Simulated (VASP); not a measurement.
Set up this calculation in VASP 6.6.1, as the native input.

```yaml
Task: relaxation of cell and atoms
Functional: PBE
Potentials_or_basis: VASP PAW PBE potentials, release 64 (B, Bi_d)
Cutoff: 600 eV
k_mesh: 6 × 6 × 4
Occupations: gaussian, width 0.1 eV
Spin: no spin polarisation
Dipole_correction: no
Further_INCAR_settings: ALGO = Fast; EDIFF = 1e-06; IBRION = 2; EDIFFG = -0.04; NSW = 90; ISIF = 3
```

The structure of BiB5 lies in POSCAR:

```
BiB5
1.0
    4.7392490500      0.0000000000      0.0000000000
   -2.3696245300      4.1043100700      0.0000000000
    0.0000000000      0.0000000000      3.8275725600
B Bi
5 1
Direct
    0.6666666700      0.3333333300      0.0000000000
    0.5000000000      0.0000000000      0.5000000000
    0.5000000000      0.5000000000      0.5000000000
    0.0000000000      0.5000000000      0.5000000000
    0.3333333300      0.6666666700      0.0000000000
    0.0000000000      0.0000000000      0.0000000000
```

The cell was built by a generator and needn't be a form met in nature.

The cell isn't the ideal one: species swapped into the SrPd5 type (P6/mmm, No. 191).

One way to write it, as run:

INCAR

```
SYSTEM = BiB5
  PREC = Accurate
  ENCUT = 600
  EDIFF = 1E-6
  ISMEAR = 0
  SIGMA = 0.1
  LREAL = .FALSE.
  LASPH = .TRUE.
  NELM = 80
  ALGO = Fast
  ISIF = 3
  LWAVE = .FALSE.
  LCHARG = .FALSE.
  GGA = PE
  IBRION = 2
  NSW = 90
  EDIFFG = -0.04
```

KPOINTS

```
Automatic mesh
0
G
  6 6 4
  0 0 0
```

Potentials or basis: VASP PAW PBE potentials, release 64 (B, Bi_d).

Launch:

```bash
$ cat potpaw_PBE.64/B/POTCAR potpaw_PBE.64/Bi_d/POTCAR > POTCAR
$ mpirun -np 1 vasp_std > vasp.out
```

Results of the run:

```
Relaxed volume                         : 9.82 Å³/atom
Relaxed cell                           : a = 4.771 Å, b = 4.771 Å, c = 2.989 Å, α = 90.00°, β = 90.00°, γ = 120.00°
Space group after relaxing (to 0.05 Å) : P6/mmm (No. 191)
Energy gained by relaxing              : 499.6 meV/atom
Ionic steps                            : 10
Pressure after relaxing                : 0.1 GPa
```

Caveat: the k mesh is coarse (spacing up to 0.41 Å⁻¹), so the values aren't converged; the volume moved by over 15 % at a fixed basis, so the end points are rough.

Wall time 4.2 min on 1 thread of Intel(R) Xeon(R) Platinum 8488C (Sapphire Rapids), on a shared host, peak memory 0.24 GiB.

A second look at the settings:

The output of the VASP run above holds a warning:

```
Your highest band is occupied at some k-points! Unless you are
performing a calculation for an insulator or semiconductor, without
unoccupied bands, you have included TOO FEW BANDS!! Please increase
the parameter NBANDS in file INCAR to ensure that the highest band
is unoccupied at all k-points. It is always recommended to include
a few unoccupied bands to accelerate the convergence of
molecular-dynamics runs (even for insulators or semiconductors),
since the presence of unoccupied bands improves wavefunction
prediction and helps to suppress 'band-crossings'.
```

With 19 bands the highest one wasn't always empty. A run without an empty band can't tell whether further states should be occupied, and if they should, its results are off.

So the calculation was run again with this line in the INCAR, and nothing else changed:

```
NBANDS = 27
```

The warning no longer appears.

|  | first run | second run |
| --- | --- | --- |
| relaxed volume per atom (Å³) | 9.82 | 9.84 |
| relaxed length of the first cell vector (Å) | 4.771 | 4.774 |
| relaxed length of the third cell vector (Å) | 2.989 | 2.990 |

Here the values hardly move, which could only be known by checking.

Both runs used VASP 6.6.1, the later one in a build with local bug fixes. The second took 294 s on one core of an Intel Xeon Platinum 8259CL, on a shared host.
